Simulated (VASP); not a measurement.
Wanted: the native input for a VASP 6.6.1 run.

```yaml
Task: single point
Functional: PBE
Potentials_or_basis: VASP PAW PBE potentials, release 64 (Al, Ga_d, N)
Cutoff: 520 eV
k_mesh: 5 × 3 × 4
Occupations: gaussian, width 0.05 eV
Spin: no spin polarisation
Further_INCAR_settings: PREC = Normal; LREAL = Auto; ALGO = Fast; EDIFF = 1e-05
```

The structure of AlGaN2 lies in POSCAR:

```
AlGaN2
1.0
    3.1736500000      0.0000000000      0.0000000000
    0.0000000000      5.4863700000      0.0000000000
    0.0000000000      0.0000000000      5.1428000000
Al Ga N
2 2 4
Direct
    0.0000000000      0.8344610000      0.5006490000
    0.0000000000      0.1655390000      0.0006490000
    0.5000000000      0.3316730000      0.5012270000
    0.5000000000      0.6683270000      0.0012270000
    0.0000000000      0.1590580000      0.3715910000
    0.5000000000      0.6742620000      0.3866570000
    0.0000000000      0.8409420000      0.8715910000
    0.5000000000      0.3257380000      0.8866570000
```

The cell was built by a generator and needn't be a form met in nature.

The input as run:

INCAR

```
SYSTEM = AlGaN2
ALGO = Fast
EDIFF = 1E-5
ENCUT = 520
GGA = PE
ISIF = 2
ISMEAR = 0
LASPH = .True.
LCHARG = .False.
LREAL = Auto
LWAVE = .False.
NELM = 80
PREC = Normal
SIGMA = 0.05
```

KPOINTS

```
k-points
0
Gamma
  5 3 4
  0 0 0
```

Potentials or basis: VASP PAW PBE potentials, release 64 (Al, Ga_d, N).

Launch:

```console
$ cat potpaw_PBE.64/Al/POTCAR potpaw_PBE.64/Ga_d/POTCAR potpaw_PBE.64/N/POTCAR > POTCAR
$ mpirun -np 1 vasp_std > vasp.out
```

It gave:

```
Pressure               : 0.1 GPa
Largest force          : 0.016 eV/Å
Band gap on the k mesh : 2.84 eV, direct
```

It took 21 s on 1 thread of AMD EPYC 9R45 96-Core Processor (Zen 5), on a shared host, peak memory 0.13 GiB.

A closer look at the VASP input:

The output of the VASP run above holds a warning:

```
You have a (more or less) 'small supercell' and for smaller cells
it is recommended to use the reciprocal-space projection scheme!
The real-space optimization is not efficient for small cells and it
is also less accurate ...
Therefore, set LREAL=.FALSE. in the INCAR file.
```

LREAL = Auto evaluates the projectors on a real-space grid. That approximation is meant to save time in large cells, and LREAL = .FALSE. avoids its error.

The run was repeated with this line in the INCAR, all else as before:

```
LREAL = .FALSE.
```

The warning no longer appears.

|  | first run | second run |
| --- | --- | --- |
| gap on the k mesh (eV) | 2.84 | 2.85 |
| largest force on an atom (eV/Å) | 0.016 | 0.006 |

Here the changes are small in absolute terms, which could only be known by checking.

Both runs used VASP 6.6.1, the later one in a build with local bug fixes. The second took 26 s on one core of an Intel Xeon Platinum 8375C, on a shared host.
